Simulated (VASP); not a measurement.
# MgO (P6_3/mmc) in VASP: notebook

MgO is run at these levels: LDA; tasks: relaxation of cell and atoms, single point.

All numbers are computed with VASP 6.6.1; they aren't measurements. Logs are shortened: lines on timing, memory, paths and dates and some standing lists are left out, and cuts for length are marked.

## Step 1: The cell of the first run

The structure is hexagonal, space group P6_3/mmc (No. 194). The conventional cell has a = 3.521 Å, b = 3.521 Å, c = 4.239 Å, α = 90.00°, β = 90.00°, γ = 120.00°. Within 2.7 Å of Mg (site symmetry -6m2) lie 5 O at 2.03 to 2.12 Å. Within 2.7 Å of O (site symmetry -6m2) lie 5 Mg at 2.03 to 2.12 Å.

## Step 2: Relaxation of cell and atoms, LDA

INCAR reads:

```
ALGO     = Normal         # electronic algorithm
EDIFF    = 1E-6           # SCF threshold, eV
EDIFFG   = -0.005         # ionic threshold
ENCUT    = 600            # plane-wave cutoff, eV
GGA      = CA             # functional
IBRION   = 2              # ionic algorithm
ISIF     = 3              # what is computed and relaxed
ISMEAR   = -1             # smearing method
LASPH    = True           # aspherical terms in the spheres
LCHARG   = False          # write CHGCAR
LREAL    = False          # projectors in reciprocal space
LWAVE    = False          # write WAVECAR
NELM     = 80             # most SCF steps
NSW      = 80             # ionic steps
PREC     = Accurate       # precision mode
SIGMA    = 0.02           # smearing width, eV
```

KPOINTS reads:

```
k-points
0
Gamma
  12 12 6
```

POSCAR reads:

```
MgO
1.0
    3.5206003937      0.0000000000      0.0000000000
   -1.7603001969      3.0489293775      0.0000000000
    0.0000000000      0.0000000000      4.2385932949
Mg O
2 2
Direct
    0.3333333333      0.6666666667      0.2500000000
    0.6666666667      0.3333333333      0.7500000000
    0.6666666667      0.3333333333      0.2500000000
    0.3333333333      0.6666666667      0.7500000000
```

Potentials or basis: VASP PAW LDA potentials, release 64 (Mg, O).

Run with:

```sh
$ cat potpaw_LDA.64/Mg/POTCAR potpaw_LDA.64/O/POTCAR > POTCAR
$ mpirun -np 1 vasp_std > vasp.out
```

OUTCAR:

```text
EDIFF = 1E-6
   EDIFFG = -0.005
   ENCUT = 600
   GGA = CA
   IBRION = 2
   ISIF = 3
   ISMEAR = -1
   LASPH = True
   LREAL = False
   NELM = 80
   NSW = 80
   PREC = Accurate

 ion  position               nearest neighbor table
   1  0.333  0.667  0.250-   3 2.03   3 2.03   3 2.03   4 2.12   4 2.12   2 2.94   2 2.94   2 2.94
                             2 2.94   2 2.94   2 2.94
   2  0.667  0.333  0.750-   4 2.03   4 2.03   4 2.03   3 2.12   3 2.12   1 2.94   1 2.94   1 2.94
                             1 2.94   1 2.94   1 2.94
   3  0.667  0.333  0.250-   1 2.03   1 2.03   1 2.03   2 2.12   2 2.12
   4  0.333  0.667  0.750-   2 2.03   2 2.03   2 2.03   1 2.12   1 2.12

  LATTYP: Found a hexagonal cell.
 ALAT       =     3.5206003937
 C/A-ratio  =     1.2039404706

  Lattice vectors:

 A1 = (   3.5206003937,   0.0000000000,   0.0000000000)
 A2 = (  -1.7603001969,   3.0489293775,   0.0000000000)
 A3 = (   0.0000000000,   0.0000000000,   4.2385932949)

Analysis of symmetry for initial positions (statically):
=====================================================================
 Subroutine PRICEL returns:
 Original cell was already a primitive cell.

 Routine SETGRP: Setting up the symmetry group for a
 hexagonal supercell.

 Subroutine GETGRP returns: Found 24 space group operations
 (whereof 12 operations were pure point group operations)
 out of a pool of 24 trial point group operations.

The static configuration has the point symmetry D_3d.
 The point group associated with its full space group is D_6h.

Analysis of symmetry for dynamics (positions and initial velocities):
=====================================================================
 Subroutine PRICEL returns:
 Original cell was already a primitive cell.

 Routine SETGRP: Setting up the symmetry group for a
 hexagonal supercell.

 Subroutine GETGRP returns: Found 24 space group operations
 (whereof 12 operations were pure point group operations)
 out of a pool of 24 trial point group operations.

The dynamic configuration has the point symmetry D_3d.
 The point group associated with its full space group is D_6h.

 Subroutine INISYM returns: Found 24 space group operations
 (whereof 12 operations are pure point group operations),
 and found     1 'primitive' translations

----------------------------------------------------------------------------------------

                                     Primitive cell

  volume of cell :      45.4973

[... 106 lines left out ...]
   EFERMI =   0.00;   METHOD = LEGACY
   ISMEAR =    -1;   SIGMA  =   0.02  broadening in eV -4-tet -1-fermi 0-gaus
   EFERMI_NEDOS =   21; number of points for ismear=-14 and -15
   IALGO  =     38    algorithm
   IMIX   =      4    mixing-type and parameters
     AMIX     =   0.40;   BMIX     =  1.00
     AMIX_MAG =   1.60;   BMIX_MAG =  1.00
  volume/ion in A,a.u.               =      11.37        76.76
  Fermi-wavevector in a.u.,A,eV,Ry     =   1.155543  2.183660 18.167591  1.335280
  Thomas-Fermi vector in A             =   2.292171
   LORBIT       =      0    0 simple, 1 ext, 2 COOP (PROOUT), +10 PAW based schemes
   GGA     = CA    functional components
   LHFCALC =     F    Hartree Fock is set to
   AEXX    =    0.0000 exact exchange contribution
   IVDW    =     0    specifies the selected vdW correction
   LEPSILON=     F    determine dielectric tensor
   LRPA    =     F    only Hartree local field effects (RPA)
 conjugate gradient relaxation of ions
 non-spin polarized calculation
  energy-cutoff  :      600.00
  volume of cell :       45.50
 maximum number of plane-waves:      1533
   NGX = 15   NGY = 15   NGZ = 17

--------------------------------------- Ionic step        1  -------------------------------------------

 number of electron      15.9999999 magnetization

 Free energy of the ion-electron system (eV)
  ---------------------------------------------------
  ext. energy  EPLUGINS =         0.00000000
  ---------------------------------------------------
  free energy    TOTEN  =       -26.43030218 eV

  energy without entropy =      -26.43030218  energy(sigma->0) =      -26.43030218

------------------------ aborting loop because EDIFF is reached ----------------------------------------

  FORCE on cell =-STRESS in cart. coord.  units (eV):
  Direction    XX          YY          ZZ          XY          YZ          ZX
  --------------------------------------------------------------------------------------
  -------------------------------------------------------------------------------------
  Total       -2.7316986     -2.7316986     -3.0017878      0.0000000      0.0000000      0.0000000
  in kB      -96.1961112    -96.1961112   -105.7072380      0.0000000      0.0000000      0.0000000
  external PRESSURE =     -99.3664868 kB  Pullay stress =       0.0000000 kB
[... 63 lines left out ...]
--------------------------------------- Ionic step        3  -------------------------------------------

 number of electron      16.0000000 magnetization

 Free energy of the ion-electron system (eV)
  ---------------------------------------------------
  ext. energy  EPLUGINS =         0.00000000
  ---------------------------------------------------
  free energy    TOTEN  =       -26.54324561 eV

  energy without entropy =      -26.54324561  energy(sigma->0) =      -26.54324561

 E-fermi :   2.4039     XC(G=0): -10.8018

 val. band max:        1.9821040745   @ k =   0.0000   0.0000   0.0000
 cond. band min:       5.5422938564   @ k =   0.0000   0.0000   0.0000
 fundamental gap:      3.5601897819
 Fermi energy:         2.4038609860

 k-point     1 :       0.0000    0.0000    0.0000
  band No.  band energies     occupation
      1     -14.8843      2.00000
      2     -13.2931      2.00000
      3      -1.8938      2.00000
      4       0.1332      2.00000
      5       0.1332      2.00000
      6       1.1052      2.00000
      7       1.1052      2.00000
      8       1.9821      2.00000
      9       5.5423      0.00000
     10      11.5747      0.00000
     11      14.3805      0.00000
     12      14.5521      0.00000
[... 331 lines left out ...]
 k-point    24 :       0.3333    0.0000    0.1667
  band No.  band energies     occupation
      1     -14.2871      2.00000
      2     -13.4808      2.00000
      3      -1.7331      2.00000
      4      -0.8456      2.00000
      5      -0.2825      2.00000
      6      -0.0702      2.00000
      7       1.2278      2.00000
      8       1.3379      2.00000
      9       8.3280      0.00000
     10      11.0850      0.00000
     11      12.6094      0.00000
     12      14.3863      0.00000

 [... further k-points ...]
[... 5 lines left out ...]
  --------------------------------------------------------------------------------------
  -------------------------------------------------------------------------------------
  Total        0.0092018      0.0092018     -0.0161946     -0.0000000     -0.0000000      0.0000000
  in kB        0.3502921      0.3502921     -0.6164911     -0.0000000     -0.0000000      0.0000000
  external PRESSURE =       0.0280311 kB  Pullay stress =       0.0000000 kB
[... 19 lines left out ...]
  FREE ENERGIE OF THE ION-ELECTRON SYSTEM (eV)
  ---------------------------------------------------
  free  energy   TOTEN  =       -26.5432456112 eV

  energy  without entropy=      -26.5432456112  energy(sigma->0) =      -26.54324561

 reached required accuracy - stopping structural energy minimisation
```

OSZICAR:

```text
N       E                     dE             d eps       ncg     rms          rms(c)
DAV:   1     0.804486753300E+02    0.80449E+02   -0.84811E+03  1824   0.132E+03
DAV:   2    -0.248212947672E+02   -0.10527E+03   -0.95829E+02  2548   0.251E+02
DAV:   3    -0.303702055593E+02   -0.55489E+01   -0.55220E+01  2320   0.640E+01
[... 21 lines left out ...]
DAV:   2    -0.265448422116E+02    0.75101E-01   -0.36698E-01  2040   0.542E+00    0.202E-01
DAV:   3    -0.265436731740E+02    0.11690E-02   -0.57939E-03  1916   0.813E-01    0.119E-01
DAV:   4    -0.265432624720E+02    0.41070E-03   -0.42128E-04  2152   0.212E-01    0.369E-02
DAV:   5    -0.265432465360E+02    0.15936E-04   -0.10488E-04  2128   0.888E-02    0.103E-02
DAV:   6    -0.265432456112E+02    0.92474E-06   -0.52526E-06  2020   0.203E-02
   3 F= -.26543246E+02 E0= -.26543246E+02  d E =-.112943E+00
```

Wall time 64 s (1 thread of Intel Xeon Platinum 8375C at 2.90GHz (Ice Lake), shared host); peak memory 0.19 GiB.

What came out:

- Free energy: -26.5432 eV
- Relaxed volume: 10.52 Å³/atom
- Relaxed cell: a = 3.433 Å, b = 3.433 Å, c = 4.123 Å, α = 90.00°, β = 90.00°, γ = 120.00°
- Space group after relaxing (to 0.05 Å): P6_3/mmc (No. 194)
- Energy gained by relaxing: 28.2 meV/atom
- Ionic steps: 3
- Pressure after relaxing: 0.0 GPa
- Band gap on the k mesh: 3.56 eV, direct

The path:
| step | energy change (eV) | largest force (eV/Å) | pressure (GPa) | volume (Å³) |
| --- | --- | --- | --- | --- |
| 1 | 0.0000 | 0.0000 | -9.94 | 45.50 |
| 2 | -0.0994 | 0.0000 | 4.12 | 41.01 |
| 3 | -0.1129 | 0.0000 | 0.00 | 42.09 |

Final structure:
```cif
data_structure
_symmetry_space_group_name_H-M 'P 1'
_symmetry_Int_Tables_number 1
_cell_length_a 3.4332
_cell_length_b 3.4332
_cell_length_c 4.1230
_cell_angle_alpha 90.000
_cell_angle_beta 90.000
_cell_angle_gamma 120.000
_cell_volume 42.09
loop_
_atom_site_label
_atom_site_type_symbol
_atom_site_fract_x
_atom_site_fract_y
_atom_site_fract_z
_atom_site_occupancy
Mg1 Mg 0.33333 0.66667 0.25000 1
Mg2 Mg 0.66667 0.33333 0.75000 1
O1 O 0.66667 0.33333 0.25000 1
O2 O 0.33333 0.66667 0.75000 1
```

## Step 3: Single point, LDA

This run uses another cell than the first one, of 11.00 Å³/atom, 0.967 times its volume.

INCAR reads:

```
SYSTEM = MgO
PREC = Accurate
ENCUT = 600
EDIFF = 1E-6
ISMEAR = 0
SIGMA = 0.01
LREAL = .False.
LASPH = .True.
NELM = 120
ALGO = Normal
ISIF = 2
LWAVE = .False.
LCHARG = .False.
GGA = CA
NBANDS = 24
GGA_COMPAT = .False.
```

KPOINTS reads:

```
Automatic mesh
0
Gamma
  12 12 6
  0 0 0
```

POSCAR reads:

```
MgO
1.0
    3.4840197800      0.0000000000      0.0000000000
   -1.7420098900      3.0172496368      0.0000000000
    0.0000000000      0.0000000000      4.1853204555
Mg O
2 2
Direct
    0.3333333333      0.6666666667      0.2500000000
    0.6666666667      0.3333333333      0.7500000000
    0.6666666667      0.3333333333      0.2500000000
    0.3333333333      0.6666666667      0.7500000000
```

Potentials or basis: VASP PAW LDA potentials, release 64 (Mg_sv, O).

Run with:

```sh
$ cat potpaw_LDA.64/Mg_sv/POTCAR potpaw_LDA.64/O/POTCAR > POTCAR
$ mpirun -np 1 vasp_std > vasp.out
```

OUTCAR:

```text
SYSTEM = MgO
   PREC = Accurate
   ENCUT = 600
   EDIFF = 1E-6
   ISMEAR = 0
   LREAL = .False.
   LASPH = .True.
   NELM = 120
   ISIF = 2
   GGA = CA

 ion  position               nearest neighbor table
   1  0.333  0.667  0.250-   3 2.01   3 2.01   3 2.01   4 2.09   4 2.09
   2  0.667  0.333  0.750-   4 2.01   4 2.01   4 2.01   3 2.09   3 2.09
   3  0.667  0.333  0.250-   1 2.01   1 2.01   1 2.01   2 2.09   2 2.09
   4  0.333  0.667  0.750-   2 2.01   2 2.01   2 2.01   1 2.09   1 2.09

  LATTYP: Found a hexagonal cell.
 ALAT       =     3.4840197800
 C/A-ratio  =     1.2012906699

  Lattice vectors:

 A1 = (   3.4840197800,   0.0000000000,   0.0000000000)
 A2 = (  -1.7420098900,   3.0172496368,   0.0000000000)
 A3 = (   0.0000000000,   0.0000000000,   4.1853204555)

Analysis of symmetry for initial positions (statically):
=====================================================================
 Subroutine PRICEL returns:
 Original cell was already a primitive cell.

 Routine SETGRP: Setting up the symmetry group for a
 hexagonal supercell.

 Subroutine GETGRP returns: Found 24 space group operations
 (whereof 12 operations were pure point group operations)
 out of a pool of 24 trial point group operations.

The static configuration has the point symmetry D_3d.
 The point group associated with its full space group is D_6h.

Analysis of symmetry for dynamics (positions and initial velocities):
=====================================================================
 Subroutine PRICEL returns:
 Original cell was already a primitive cell.

 Routine SETGRP: Setting up the symmetry group for a
 hexagonal supercell.

 Subroutine GETGRP returns: Found 24 space group operations
 (whereof 12 operations were pure point group operations)
 out of a pool of 24 trial point group operations.

The dynamic configuration has the point symmetry D_3d.
 The point group associated with its full space group is D_6h.
[... 115 lines left out ...]
   NUPDOWN=      -1.0000    fix difference up-down
   EMIN   =  10.00;   EMAX   =-10.00  energy-range for DOS
   EFERMI =   0.00;   METHOD = LEGACY
   ISMEAR =     0;   SIGMA  =   0.01  broadening in eV -4-tet -1-fermi 0-gaus
   EFERMI_NEDOS =   21; number of points for ismear=-14 and -15
   IALGO  =     38    algorithm
   IMIX   =      4    mixing-type and parameters
     AMIX     =   0.40;   BMIX     =  1.00
     AMIX_MAG =   1.60;   BMIX_MAG =  1.00
  volume/ion in A,a.u.               =      11.00        74.23
  Fermi-wavevector in a.u.,A,eV,Ry     =   1.472260  2.782169 29.491318  2.167551
  Thomas-Fermi vector in A             =   2.587297
   LORBIT       =      0    0 simple, 1 ext, 2 COOP (PROOUT), +10 PAW based schemes
   GGA     = CA    functional components
   LHFCALC =     F    Hartree Fock is set to
   AEXX    =    0.0000 exact exchange contribution
   IVDW    =     0    specifies the selected vdW correction
   LEPSILON=     F    determine dielectric tensor
   LRPA    =     F    only Hartree local field effects (RPA)
 non-spin polarized calculation
 Gauss-broadening in eV      SIGMA  =   0.01
  energy-cutoff  :      600.00
  volume of cell :       44.00
 maximum number of plane-waves:      1490
 NGX is ok and might be reduce to    28
   NGX = 13   NGY = 13   NGZ = 17

 number of electron      31.9999998 magnetization

 Free energy of the ion-electron system (eV)
  ---------------------------------------------------
  ext. energy  EPLUGINS =         0.00000000
  ---------------------------------------------------
  free energy    TOTEN  =       -26.16404310 eV

  energy without entropy =      -26.16404310  energy(sigma->0) =      -26.16404310

 E-fermi :   1.5053     XC(G=0): -10.8896

 val. band max:        1.4311964767   @ k =   0.0000   0.0000   0.0000
 cond. band min:       4.7731034214   @ k =   0.0000   0.0000   0.0000
 fundamental gap:      3.3419069446
 Fermi energy:         1.5052915107

 k-point     1 :       0.0000    0.0000    0.0000
  band No.  band energies     occupation
      1     -69.8714      2.00000
      2     -69.8574      2.00000
      3     -37.4087      2.00000
      4     -37.3861      2.00000
      5     -37.3861      2.00000
      6     -37.3576      2.00000
[... 637 lines left out ...]
     23      15.3911      0.00000
     24      15.6556      0.00000

 [... further k-points ...]
[... 5 lines left out ...]
  --------------------------------------------------------------------------------------
  -------------------------------------------------------------------------------------
  Total       -0.9837692     -0.9837692     -1.1550365      0.0000000      0.0000000      0.0000000
  in kB      -35.8247562    -35.8247562    -42.0615950      0.0000000      0.0000000      0.0000000
  external PRESSURE =     -37.9037024 kB  Pullay stress =       0.0000000 kB

 VOLUME and BASIS-vectors are now :
 -----------------------------------------------------------------------------
  energy-cutoff  :      600.00
  volume of cell :       44.00
      direct lattice vectors                 reciprocal lattice vectors
     3.484019780  0.000000000  0.000000000     0.287024777  0.165713832  0.000000000
    -1.742009890  3.017249637  0.000000000     0.000000000  0.331427664  0.000000000
     0.000000000  0.000000000  4.185320456     0.000000000  0.000000000  0.238930331

 POSITION                                       TOTAL-FORCE (eV/Angst)
 -----------------------------------------------------------------------------------
     -0.00000      2.01150      1.04633        -0.000000      0.000000     -0.000000
      1.74201      1.00575      3.13899         0.000000     -0.000000     -0.000000
      1.74201      1.00575      1.04633         0.000000     -0.000000      0.000000
     -0.00000      2.01150      3.13899         0.000000      0.000000      0.000000
 -----------------------------------------------------------------------------------
    total drift:                                0.000000     -0.000000      0.000000

  FREE ENERGIE OF THE ION-ELECTRON SYSTEM (eV)
  ---------------------------------------------------
  free  energy   TOTEN  =       -26.1640430991 eV

  energy  without entropy=      -26.1640430991  energy(sigma->0) =      -26.16404310
```

OSZICAR:

```text
N       E                     dE             d eps       ncg     rms          rms(c)
DAV:   1     0.358448897651E+03    0.35845E+03   -0.22722E+04  3864   0.172E+03
DAV:   2     0.415154077941E+01   -0.35430E+03   -0.34135E+03  4360   0.507E+02
DAV:   3    -0.275831901556E+02   -0.31735E+02   -0.31150E+02  6088   0.116E+02
DAV:   4    -0.301404354485E+02   -0.25572E+01   -0.25518E+01  3848   0.316E+01
DAV:   5    -0.302386280902E+02   -0.98193E-01   -0.98187E-01  4344   0.488E+00    0.127E+01
DAV:   6    -0.263327834588E+02    0.39058E+01   -0.99866E+00  4032   0.204E+01    0.424E+00
DAV:   7    -0.262372656662E+02    0.95518E-01   -0.42658E-01  4368   0.459E+00    0.243E+00
DAV:   8    -0.261669461637E+02    0.70320E-01   -0.13262E-01  4168   0.283E+00    0.470E-01
DAV:   9    -0.261638111909E+02    0.31350E-02   -0.10857E-02  5184   0.713E-01    0.117E-01
DAV:  10    -0.261640557425E+02   -0.24455E-03   -0.75096E-04  4064   0.171E-01    0.289E-02
DAV:  11    -0.261640467715E+02    0.89710E-05   -0.23224E-05  4280   0.371E-02    0.189E-02
DAV:  12    -0.261640431159E+02    0.36556E-05   -0.86313E-06  4168   0.324E-02    0.311E-03
DAV:  13    -0.261640430991E+02    0.16733E-07   -0.94768E-07  2464   0.808E-03
   1 F= -.26164043E+02 E0= -.26164043E+02  d E =-.937179E-29
```

stdout:

```text
POSCAR found type information on POSCAR MgO
 POSCAR found :  2 types and       4 ions
 scaLAPACK will be used
 LDA part: xc-table for (Slater(with rela. corr.)+CA(PZ))
 , standard interpolation
 POSCAR, INCAR and KPOINTS ok, starting setup
 FFT: planning ... GRIDC
 FFT: planning ... GRID_SOFT
 FFT: planning ... GRID
 WAVECAR not read
 entering main loop
```

Run time: 61 s. Hardware: 1 thread of AMD EPYC 7R43 (Zen 3), shared host; peak memory 0.16 GiB.

Results:

```yaml
Free_energy: -26.1640 eV
Pressure: -3.8 GPa
Band_gap_on_the_k_mesh: 3.34 eV, direct
```

Stress tensor (GPa, compression positive):
```
-3.58  0.00  0.00
 0.00 -3.58  0.00
 0.00  0.00 -4.21
```

Levels at points of the mesh, in eV from the valence-band top:
```csv
k point,band 12,band 13,band 14,band 15,band 16,band 17,band 18,band 19,band 20,band 21
"(0.00, 0.00, 0.00)",-1.75,-1.75,-0.82,-0.82,0.00,3.34,9.27,12.04,12.27,12.27
"(0.50, 0.00, 0.00)",-2.40,-2.36,-2.00,-1.32,-0.53,6.82,8.93,9.64,11.90,12.73
"(0.00, 0.00, 0.50)",-2.46,-1.31,-1.31,-1.31,-1.31,6.34,6.34,12.63,12.63,12.63
"(0.50, 0.00, 0.50)",-3.94,-1.56,-1.56,-0.84,-0.84,7.14,7.14,11.78,11.78,13.84
```

Caveat: the cutoff is under 1.25 times the usual one of these potentials, so pressure, stress and relaxed cells hold a basis-set (Pulay) error. A k mesh can miss the band edges.

A closer look at the VASP input:

A setting needs another look in one of the VASP runs behind these results (MgO, LDA, 12×12×6 mesh, Mg_sv). ENCUT = 600 eV leaves little margin over the default cutoff (ENMAX) of the Mg_sv potential. An incomplete basis shows most in the stress, where it acts as a false pressure (Pulay stress), and so also in a relaxed cell. The usual choice for stresses is about 1.3 times the largest ENMAX.

So the calculation was run again with this line in the INCAR, all else as before:

```
ENCUT = 650
```

|  | first run | second run |
| --- | --- | --- |
| pressure (GPa) | -3.79 | -4.10 |
| gap on the k mesh (eV) | 3.34 | 3.34 |

With the change the pressure falls by 0.31 GPa. As far as this setting goes, the second run's values are the better ones. The other settings and the input cell are as before, and weren't tested.

Both runs used VASP 6.6.1, the later one in a build with local bug fixes that don't change this comparison. The second took 27 s on one core of an Intel Xeon 6975P-C, on a shared host.
